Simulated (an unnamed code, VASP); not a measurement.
# InSe: VASP beside the unnamed code, part 2 of 3

Aim: how closely do two programs agree when they are given the same cell, functional and k mesh? The cell is taken from a series of runs on this material, whose earlier steps may have relaxed, scaled, displaced or heated it; both programs get it as it stands.

VASP 6.6.1 and the unnamed code.

So far: The structure; VASP: zone-centre phonons, PBEsol, pair 1.

**2. VASP: zone-centre phonons, PBEsol, pair 1 (continued)**

Level of this step: PBEsol; plane waves and PAW (In_d, Se) (VASP).

Numbers of over 12 decimals in the logs are rounded to 6 here.

From OUTCAR (step 2):

```text
ion  position               nearest neighbor table
   1  0.333  0.667  0.363-   3 2.63   3 2.63   3 2.63   2 2.77
   2  0.333  0.667  0.282-   4 2.63   4 2.63   4 2.63   1 2.77
   3  0.667  0.333  0.401-   1 2.63   1 2.63   1 2.63
   4  0.667  0.333  0.244-   2 2.63   2 2.63   2 2.63

  LATTYP: Found a hexagonal cell.
 ALAT       =     3.9561252027
 C/A-ratio  =     8.6195350887

 Subroutine GETGRP returns: Found 12 space group operations
 (whereof  6 operations were pure point group operations)

The static configuration has the point symmetry C_3v.
 The point group associated with its full space group is D_3h.

 Found     12 irreducible k-points:

   k-points           NKPTS =     12   k-points in BZ     NKDIM =     12   number of bands    NBANDS=     25

   dimension x,y,z NGX =    30 NGY =   30 NGZ =  250
   dimension x,y,z NGXF=    60 NGYF=   60 NGZF=  500

   ENCUT  =  500.0 eV  36.75 Ry    6.06 a.u.   7.21  7.21 62.17*2*pi/ulx,y,z

   NELECT =      38.0000    total number of electrons

 k-points in reciprocal lattice and weights: Automatic mesh
   0.00000000  0.00000000  0.00000000       0.012
   0.11111111  0.00000000  0.00000000       0.074
   0.22222222  0.00000000  0.00000000       0.074
   0.33333333  0.00000000  0.00000000       0.074
   0.44444444  0.00000000  0.00000000       0.074
   0.11111111  0.11111111  0.00000000       0.074
   0.22222222  0.11111111  0.00000000       0.148
   0.33333333  0.11111111  0.00000000       0.148
   0.44444444  0.11111111  0.00000000       0.074
   0.22222222  0.22222222  0.00000000       0.074
   0.33333333  0.22222222  0.00000000       0.148
   0.33333333  0.33333333  0.00000000       0.025

 dipolmoment           0.000000      0.000000      0.000002 electrons x Angstroem

 average (electrostatic) potential at core
       1-103.8744       2-103.8744       3 -60.8704       4 -60.8704

  Total        0.6641937      0.6641937      0.0307330     -0.0000000      0.0000000      0.0000000
  in kB        2.3024000      2.3024000      0.1065348     -0.0000000      0.0000000      0.0000000
  external PRESSURE =       1.5704449 kB  Pullay stress =       0.0000000 kB

  energy-cutoff  :      500.00
  volume of cell :      462.19
      direct lattice vectors                 reciprocal lattice vectors
     3.956125203  0.000000000  0.000000000     0.252772586  0.145938321  0.000000000
    -1.978062601  3.426104926  0.000000000     0.000000000  0.291876642  0.000000000
     0.000000000  0.000000000 34.099960000     0.000000000  0.000000000  0.029325548

 POSITION                                       TOTAL-FORCE (eV/Angst)
 -----------------------------------------------------------------------------------
     -0.00000      2.28407     12.38544        -0.000000     -0.000000     -0.019412
     -0.00000      2.28407      9.61456        -0.000000     -0.000000      0.019412
      1.97806      1.14203     13.69074         0.000000      0.000000      0.019828
      1.97806      1.14203      8.30926         0.000000      0.000000     -0.019828
 -----------------------------------------------------------------------------------
    total drift:                               -0.000000     -0.000000      0.000167

 Eigenvectors and eigenvalues of the dynamical matrix
 ----------------------------------------------------

   1 f  =    6.924735 THz    43.509392 2PiTHz  230.984290 cm-1    28.638389 meV
             X         Y         Z           dx          dy          dz
     -0.000000  2.284070 12.385442    -0.000000   -0.000000    0.586144
     -0.000000  2.284070  9.614558    -0.000000   -0.000000   -0.586144
      1.978063  1.142035 13.690740     0.000000    0.000000   -0.395520
      1.978063  1.142035  8.309260     0.000000    0.000000    0.395520

   2 f  =    6.243452 THz    39.228769 2PiTHz  208.259157 cm-1    25.820833 meV
             X         Y         Z           dx          dy          dz
     -0.000000  2.284070 12.385442    -0.000000   -0.000000    0.183665
     -0.000000  2.284070  9.614558    -0.000000   -0.000000    0.183665
      1.978063  1.142035 13.690740     0.000000    0.000000   -0.682838
      1.978063  1.142035  8.309260     0.000000    0.000000   -0.682838

   3 f  =    5.264162 THz    33.075706 2PiTHz  175.593545 cm-1    21.770815 meV
             X         Y         Z           dx          dy          dz
     -0.000000  2.284070 12.385442     0.285478   -0.347809   -0.000000
     -0.000000  2.284070  9.614558     0.285478   -0.347809   -0.000000
      1.978063  1.142035 13.690740    -0.346067    0.421627    0.000000
      1.978063  1.142035  8.309260    -0.346067    0.421627    0.000000

   4 f  =    5.264162 THz    33.075706 2PiTHz  175.593545 cm-1    21.770815 meV
             X         Y         Z           dx          dy          dz
     -0.000000  2.284070 12.385442     0.347809    0.285478    0.000000
     -0.000000  2.284070  9.614558     0.347809    0.285478   -0.000000
      1.978063  1.142035 13.690740    -0.421627   -0.346067   -0.000000
      1.978063  1.142035  8.309260    -0.421627   -0.346067   -0.000000

   5 f  =    5.150382 THz    32.360806 2PiTHz  171.798260 cm-1    21.300260 meV
             X         Y         Z           dx          dy          dz
     -0.000000  2.284070 12.385442    -0.276560    0.336950   -0.000000
     -0.000000  2.284070  9.614558     0.276560   -0.336950   -0.000000
      1.978063  1.142035 13.690740     0.353229   -0.430359    0.000000
      1.978063  1.142035  8.309260    -0.353229    0.430359    0.000000

   6 f  =    5.150382 THz    32.360806 2PiTHz  171.798260 cm-1    21.300260 meV
             X         Y         Z           dx          dy          dz
     -0.000000  2.284070 12.385442    -0.336950   -0.276560    0.000000
     -0.000000  2.284070  9.614558     0.336950    0.276560   -0.000000
      1.978063  1.142035 13.690740     0.430359    0.353229   -0.000000
      1.978063  1.142035  8.309260    -0.430359   -0.353229   -0.000000

   7 f  =    3.214978 THz    20.200300 2PiTHz  107.240110 cm-1    13.296073 meV
             X         Y         Z           dx          dy          dz
     -0.000000  2.284070 12.385442     0.000000    0.000000   -0.395520
     -0.000000  2.284070  9.614558    -0.000000    0.000000    0.395520
      1.978063  1.142035 13.690740    -0.000000   -0.000000   -0.586144
      1.978063  1.142035  8.309260     0.000000    0.000000    0.586144

   8 f  =    1.033868 THz     6.495986 2PiTHz   34.486135 cm-1     4.275734 meV
             X         Y         Z           dx          dy          dz
     -0.000000  2.284070 12.385442    -0.353234    0.430355    0.000000
     -0.000000  2.284070  9.614558     0.353234   -0.430355    0.000000
      1.978063  1.142035 13.690740    -0.276565    0.336946   -0.000000
      1.978063  1.142035  8.309260     0.276565   -0.336946    0.000000

   9 f  =    1.033868 THz     6.495986 2PiTHz   34.486135 cm-1     4.275734 meV
             X         Y         Z           dx          dy          dz
     -0.000000  2.284070 12.385442     0.430355    0.353234   -0.000000
     -0.000000  2.284070  9.614558    -0.430355   -0.353234   -0.000000
      1.978063  1.142035 13.690740     0.336946    0.276565   -0.000000
      1.978063  1.142035  8.309260    -0.336946   -0.276565   -0.000000

  10 f/i=    0.013587 THz     0.085372 2PiTHz    0.453224 cm-1     0.056193 meV
             X         Y         Z           dx          dy          dz
     -0.000000  2.284070 12.385442     0.403278    0.367285    0.000000
     -0.000000  2.284070  9.614558     0.403278    0.367285    0.000000
      1.978063  1.142035 13.690740     0.332673    0.302981    0.000000
      1.978063  1.142035  8.309260     0.332673    0.302981    0.000000

  11 f/i=    0.013587 THz     0.085372 2PiTHz    0.453224 cm-1     0.056193 meV
             X         Y         Z           dx          dy          dz
     -0.000000  2.284070 12.385442     0.367285   -0.403278   -0.000000
     -0.000000  2.284070  9.614558     0.367285   -0.403278   -0.000000
      1.978063  1.142035 13.690740     0.302981   -0.332673   -0.000000
      1.978063  1.142035  8.309260     0.302981   -0.332673    0.000000

  12 f/i=    2.860204 THz    17.971192 2PiTHz   95.406138 cm-1    11.828848 meV
             X         Y         Z           dx          dy          dz
     -0.000000  2.284070 12.385442    -0.000000   -0.000000    0.682838
     -0.000000  2.284070  9.614558    -0.000000   -0.000000    0.682838
      1.978063  1.142035 13.690740    -0.000000   -0.000000    0.183665
      1.978063  1.142035  8.309260    -0.000000   -0.000000    0.183665

 ELASTIC MODULI CONTR FROM IONIC RELAXATION (kBar)
 Direction    XX          YY          ZZ          XY          YZ          ZX
 --------------------------------------------------------------------------------
 XX        -130.9521    -76.9800   -169.5466      0.0000     -0.0000      0.0000
 YY         -76.9800   -130.9521   -169.5466      0.0000     -0.0000      0.0000
 ZZ        -169.5466   -169.5466   -388.0238      0.0000     -0.0000     -0.0000
 XY           0.0000      0.0000      0.0000    -26.9861      0.0000     -0.0000
 YZ          -0.0000      0.0000     -0.0000     -0.0000    -80.5274      0.0000
 ZX           0.0000      0.0000     -0.0000     -0.0000      0.0000   -102.1960
 --------------------------------------------------------------------------------

 vacuum level on the upper side and lower side of the slab         2.320         2.320
```

The gap is read on the k-mesh alone, so it is an upper bound where the band edges lie off the mesh. Energies printed during the response cycles are not total energies of the cell. The PAW data sets were made with PBE, which is usual practice but a small mismatch for other functionals.

**3. The unnamed code: zone-centre phonons, PBEsol, pair 1**

The unnamed code runs on its PAW soft_1 files.

The same cell, functional and mesh now go to the unnamed code, which takes its cutoff from its data sets.

Input file input.yaml:

```yaml
crystal:
  lattice:
    - [3.9561252027, 0.0, 0.0]
    - [-1.9780626014, 3.4261049261, 0.0]
    - [0.0, 0.0, 34.09996]
  atoms:
    - { symbol: In, position: [0.3333333333, 0.6666666667, 0.3632098756] }
    - { symbol: In, position: [0.3333333333, 0.6666666667, 0.2819521715] }
    - { symbol: Se, position: [0.6666666667, 0.3333333333, 0.4014884398] }
    - { symbol: Se, position: [0.6666666667, 0.3333333333, 0.2436736073] }
  periodic: [true, true, false]
kpoints:
  mp_grid: { grid: [9, 9, 1] }
hamiltonian:
  xc: pbesol
  pseudopotentials: { kind: paw, paw: { folder: soft_1 }, xc_functional: pbe }
scf:
  occupations: { method: fixed }
output:
  eigenvalues: true
phonons:
  method: dfpt
```

The run is started by

```sh
> dft run input.yaml --threads 4 --pin off --max-ram 16384MiB --backend cpu --events-out ev --progress --plain --runs-dir out
```

Output:

```text
Warning: crystal.symmetry: narrowed to the stabiliser of the run's FFT grids — unitary ops 12 → 6. A phonons.method: dfpt run fills in the rows of the dynamical matrix that it does not solve by its symmetry operations, which is exact only for operations that map its FFT grids onto themselves: filled in by any other, the frequencies could depend on the order in which like atoms are typed, or, by more than the grids' own error, on where the crystal sits among the grids' points. Excluded: 6 operations. The run can therefore solve more perturbations, solve them on more k-points, or both, and cost more. [rest of the remark cut]
Engine: dft, aarch64-unknown-linux-gnu
Pseudopotentials: kind: paw
Pseudopotential: In, paw, valence charge 13, recommended cutoff 420 eV (normal), soft_1/In.paw
Pseudopotential: Se, paw, valence charge 16, recommended cutoff 420 eV (normal), soft_1/Se.paw
Functional definition: PBEsol
  exchange = pbesol_x
  correlation = pbesol_c
Crystal: 4 atoms, lattice volume = 462.194 Å³
Basis set: ecut = 420 eV, 9137 PW (Γ), exchange–correlation on 54×54×480 points (8 copies of the dense FFT grid, shifted against one another)
Bands: 35, of which v1, the nominal top of the filled ones, is band 29 counted from 1 (28 counted from 0)
Symmetry: 12 space group operations
k-points: 25 of 81 (irreducible under 2 space group operations, time reversal used)
Non-local potential: In, projectors of the file, l = 0: 2, l = 1: 2, l = 2: 2, l = 3: 1
Non-local potential: Se, projectors of the file, l = 0: 2, l = 1: 2, l = 2: 3, l = 3: 1
PAW form: soft (Blöchl's): semilocal exchange-correlation on the pseudo side does not see the compensation charge
PAW frozen core: In, regenerated for the run's functional, and the local potential with it (the file was generated under x = pbe(κ = 0.804, μ = 0.219515), c = pbe(β = 0.066725))
PAW frozen core: Se, regenerated for the run's functional, and the local potential with it (the file was generated under x = pbe(κ = 0.804, μ = 0.219515), c = pbe(β = 0.066725))
PAW one-centre angular grid: In, 590 points (default); XC on 64 Gauss nodes
PAW one-centre angular grid: Se, 590 points (default); XC on 64 Gauss nodes
Initial density: superposition of atomic densities (neutral atoms: chi_scale 0, normalization atom)
Initial wavefunctions: pseudopotential atomic-orbital guess
Functional: x = pbesol(κ = 0.804, μ = 0.123457), c = pbesol(β = 0.046)
iter 1 solved again at ethr=2.97e-3 eV; its pass at ethr=3.10e-3 eV (dr2=1.72e0 eV) is discarded
SCF iter   1: F=—  HF=-21901.721972 eV  |F-HF|=—  |Δ(HF+E_count)|=         —  Δρ=1.45e-2  dr2=1.74e0  ethr=2.97e-3  ⟨swp⟩=1.0  Hψ=4673  notcnv=0  defer=80
preconditioner: auto → Resta (q_TF=auto, 1.930 Å⁻¹)  ε∞=1.6  [insulator: Δε(μ)=1.895 eV  Ē_g=13.637 eV  n_scr=62 (ndim 8)  ℏωp=10.6 eV  f_vac=0.731  ε∞_Penn≈1.6  vacuum switching on, ρ_ref=1.3e-2 e/Å³]
SCF iter   2: F=—  HF=-21901.350152 eV  |F-HF|=—  |Δ(HF+E_count)|=   3.72e-1  Δρ=7.50e-3  dr2=6.10e-1  ethr=2.97e-3  ⟨swp⟩=4.7  Hψ=1728  notcnv=0  defer=100
SCF iter   3: F=—  HF=-21901.273657 eV  |F-HF|=—  |Δ(HF+E_count)|=   7.65e-2  Δρ=4.25e-3  dr2=1.63e-1  ethr=1.05e-3  ⟨swp⟩=4.4  Hψ=1760  notcnv=0  defer=100
SCF iter   4: F=—  HF=-21901.252684 eV  |F-HF|=—  |Δ(HF+E_count)|=   2.10e-2  Δρ=1.83e-3  dr2=1.99e-2  ethr=2.82e-4  ⟨swp⟩=3.1  Hψ=1230  notcnv=0  defer=100
SCF iter   5: F=—  HF=-21901.249750 eV  |F-HF|=—  |Δ(HF+E_count)|=   2.93e-3  Δρ=4.33e-4  dr2=9.97e-4  ethr=3.42e-5  ⟨swp⟩=3.0  Hψ=1350  notcnv=0  defer=100
SCF iter   6: F=—  HF=-21901.249893 eV  |F-HF|=—  |Δ(HF+E_count)|=   1.43e-4  Δρ=1.11e-4  dr2=3.81e-5  ethr=1.72e-6  ⟨swp⟩=3.2  Hψ=1928  notcnv=0  defer=100
SCF iter   7: F=—  HF=-21901.249899 eV  |F-HF|=—  |Δ(HF+E_count)|=   6.38e-6  Δρ=3.23e-5  dr2=2.68e-6  ethr=6.57e-8  ⟨swp⟩=3.6  Hψ=2084  notcnv=0  defer=100
SCF iter   8: F=—  HF=-21901.249936 eV  |F-HF|=—  |Δ(HF+E_count)|=   3.73e-5  Δρ=6.76e-6  dr2=3.18e-7  ethr=4.62e-9  ⟨swp⟩=2.6  Hψ=1666  notcnv=0  defer=100
SCF iter   9: F=—  HF=-21901.249936 eV  |F-HF|=—  |Δ(HF+E_count)|=   2.27e-7  Δρ=3.40e-6  dr2=4.43e-8  ethr=5.48e-10  ⟨swp⟩=3.1  Hψ=1848  notcnv=0  defer=100
SCF iter  10: F=—  HF=-21901.249936 eV  |F-HF|=—  |Δ(HF+E_count)|=   6.61e-9  Δρ=1.11e-6  dr2=5.20e-9  ethr=7.64e-11  ⟨swp⟩=2.9  Hψ=1950  notcnv=0  defer=100
SCF iter  11: F=—  HF=-21901.249936 eV  |F-HF|=—  |Δ(HF+E_count)|=   2.72e-9  Δρ=1.94e-7  dr2=1.91e-10  ethr=8.97e-12  ⟨swp⟩=2.5  Hψ=1682  notcnv=0  defer=99
SCF iter  12: F=—  HF=-21901.249936 eV  |F-HF|=—  |Δ(HF+E_count)|=  4.37e-11  Δρ=8.47e-8  dr2=1.19e-10  ethr=1.00e-12  ⟨swp⟩=25.9  Hψ=8448  notcnv=0
SCF iter  13: F=-21901.249936 eV  HF=-21901.249936 eV  |F-HF|=5.09e-11  |Δ(HF+E_count)|=  5.09e-11  Δρ=2.49e-8  dr2=2.27e-12  ethr=1.00e-12  ⟨swp⟩=7.9  Hψ=4547  notcnv=0
SCF 1 converged in 13 iterations: F = -21901.249936 eV  dr2 = 2.27e-12
  greatest PAW one-centre occupation: 1.000 electrons in one spin orbital (limit 2), on the Se atom at site 2 (counted from 0), in its partial waves of l = 2
DFPT response loops at Γ: preconditioner auto → none (the input reference at scf.mixing.eps_inf says where Resta's filter doesn't serve); β = 0.50; Broyden in place of MSR1
SCF converged after 13 iterations
Free energy (F): -21901.249936 eV
Harris-Foulkes:  -21901.249936 eV  (|F-HF|=5.09e-11)
Internal energy: -21901.249936 eV  (E = F + TS)
E sigma→0 (E₀):  -21901.249936 eV
Fermi energy:    -6.063253 eV
--- Per-component energies (eV) ---
  E_band       = -1636.648579
  E_kinetic    = 659.291572
  E_local      = -141469.971482  (includes V_loc(G=0)·N_el)
  E_nonlocal   = -48.311898
  E_hartree    = 70257.626917
  E_xc         = -451.871247
  E_vxc        = -359.012231  (∫ρ·V_xc dr)
  E_paw        = -12449.086003  (= ΣΔE_a)
  E_vpaw       = -933.897997  (= ΣTr[D̂ρ^β])
  E_aug_tail   = -0.000452  (compensation charges beyond the density's cutoff)
  E_ewald      = 61598.583947
  E_core_change = 2.488711  (= ΣΔE_core)
  E_smearing   = -0.000000  (= −TS)
  E_closure    = -0.000000  (closes the sum)
  Σ components = -21901.249936   (vs F -21901.249936, Δ=0.00e0)
--- Band table (eV; the first three rows and the last of 25) ---
  k-point 0: bands = [... 25 lower, -6.3681, -6.2929, -6.2929, -6.1479, -4.2422, -3.0585, -0.7704 (-0.7704°), -0.7704 (-0.7704°), ... 2 higher]
  k-point 1: bands = [... 25 lower, -6.9741, -6.5289, -6.4353, -6.0835, -3.6525, -2.4266, -1.4328 (-1.4328°), -0.6555 (-0.6555°), ... 2 higher]
  k-point 2: bands = [... 25 lower, -7.7332, -6.8918, -6.7603, -6.0876, -3.1087, -2.8553, -1.1039 (-1.1039°), -1.0025 (-1.0025°), ... 2 higher]
  k-point 24: bands = [... 25 lower, -8.3177, -8.0264, -7.5855, -6.4649, -2.9806, -2.7951, -1.9175, -0.6293, ... 2 higher]
  ° read free of the cell's end (the report's vacuum.weakly_bound_levels)
--- Phonons (Γ-DFPT): 8 representative perturbations + reference, on 25 of 81 k-points (Σ response iterations 31) ---
  ASR residual: 4.493e-5 → 0.000e0 eV/Å²; symmetrization residual: 3.448e-5 eV/Å²
  The last average, over the group as it would stand without the narrowing to the FFT grids, took up to 7.772e-6 eV/Å² of the zone centre's force constants
  ASR residual per site (eV/Å²): 2.23e-5 8.32e-6 2.05e-5 4.49e-5
  Γ frequencies (cm⁻¹): 0.00 0.00 0.00 36.25 36.25 106.79 171.68 171.68 175.56 175.56 203.38 230.28
  non-analytic LO–TO correction: not included (Born effective charges unavailable; polar crystals: no LO–TO splitting at Γ)
```

Wall time 2.1 min (4 threads of Arm Neoverse V1, shared host); peak memory 1.8 GiB.

Reading the cycles: dr2 is the Hartree energy of the density residual (eV), the measure of convergence; HF is the Harris–Foulkes estimate of the energy, which meets the free energy F at convergence.

**4. Differences**

Known differences besides the potentials themselves: fixed occupations in the unnamed code, narrow Gaussian smearing in VASP; the unnamed code cuts the interaction across the vacuum, VASP repeats the sheet with a dipole correction (LDIPOL); the data sets hold 58 valence electrons in the unnamed code (on its PAW soft_1 files) and 38 in VASP; the cutoff is 420 eV in the unnamed code and 500 eV in VASP; the unnamed code makes its cores anew for this functional, VASP keeps those of its PBE data sets. Total energies have different zeros and are not compared.

Compared:

```tsv
quantity	unnamed code	VASP	difference
frequency 1 of the sorted lists (cm⁻¹)	0.0	-95.4	+95.4
```

That frequency is where the two lists differ most. Here are all the zone-centre modes by rising frequency (cm⁻¹; imaginary ones negative). Three are rigid translations and should lie at zero:

```tsv
program	modes
unnamed code	0.0, 0.0, 0.0, 36.2, 36.2, 106.8, 171.7, 171.7, 175.6, 175.6, 203.4, 230.3
VASP	-95.4, -0.5, -0.5, 34.5, 34.5, 107.2, 171.8, 171.8, 175.6, 175.6, 208.3, 231.0
```

Not compared: the zone-centre modes one by one (VASP has an acoustic mode far from zero). Where the cell holds vacuum, a pressure given here is an average over it and none of the material.

**A fault in the set-up: the dipole correction in a response run**

The input of VASP's phonon run of InSe at PBEsol with 115.55 Å³ of cell an atom combines linear response (IBRION = 8) with the dipole correction (LDIPOL). VASP doesn't warn of that, but in this version the combination can spoil the modes that move atoms along the normal. The modes show it: a free slab can be moved in any direction at no cost, so three of them must be zero, yet only two lie within 10 cm⁻¹ of zero.

The rerun leaves the dipole correction out. Changes to INCAR:

```diff
-LDIPOL = .TRUE.
-IDIPOL = 3
-DIPOL = 0.5 0.5 0.323
-LVHAR = .TRUE.
```

VASP rounds the bands to 28 for these ranks. The runs side by side:

| run | LDIPOL |
| --- | --- |
| first run | on |
| rerun | off |
| finite displacements | on |

The modes in cm⁻¹, with imaginary ones negative and each column sorted, so that a row need not be the same vibration throughout:

| no. | first run | rerun | finite displacements | unnamed code, unchanged |
| --- | --- | --- | --- | --- |
| 1 | -95.4 | -0.4 | -0.3 | 0.0 |
| 2 | -0.5 | -0.4 | -0.2 | 0.0 |
| 3 | -0.5 | -0.3 | -0.2 | 0.0 |
| 4 | 34.5 | 34.4 | 35.4 | 36.2 |
| 5 | 34.5 | 34.4 | 35.4 | 36.2 |
| 6 | 107.2 | 107.1 | 107.1 | 106.8 |
| 7 | 171.8 | 171.8 | 171.9 | 171.7 |
| 8 | 171.8 | 171.8 | 171.9 | 171.7 |
| 9 | 175.6 | 175.6 | 175.8 | 175.6 |
| 10 | 175.6 | 175.6 | 175.8 | 175.6 |
| 11 | 208.3 | 203.8 | 204.0 | 203.4 |
| 12 | 231.0 | 231.0 | 231.0 | 230.3 |

Finite displacements (IBRION = 6) are an independent check, and do work with the dipole correction. Row by row, the rerun and that check differ by at most 1.0 cm⁻¹. The first run was on 2 MPI ranks of Intel Xeon Platinum 8559C (Emerald Rapids), shared host. The new runs used another build of VASP 6.6.1, on 8 MPI ranks of AMD EPYC (Zen 3) in a virtual machine, shared host.

Row by row, the first run and the rerun differ most at no. 1 (-95.4 against -0.4 cm⁻¹). Row by row, the rerun and the unnamed code differ by at most 1.9 cm⁻¹. These values supersede the first ones. Other numbers and conclusions above still rest on the first settings, and may be off too.

[end of part 2 of 3]

[Lines on the potential files, build, host, timing and source positions are cut from VASP's logs without a mark.]

[Logs are printed without paths, hosts, clocks, repeated set-up lines and the standing remarks that a program may print on its own settings, such as how far it seeks lower states.]

[Hosts, paths, dates, database ids (printed as entryN), source tags and the programs' standing remarks are cut or masked in the printed files.]

[VASP runs that did not converge can be left out without a line of their own.]
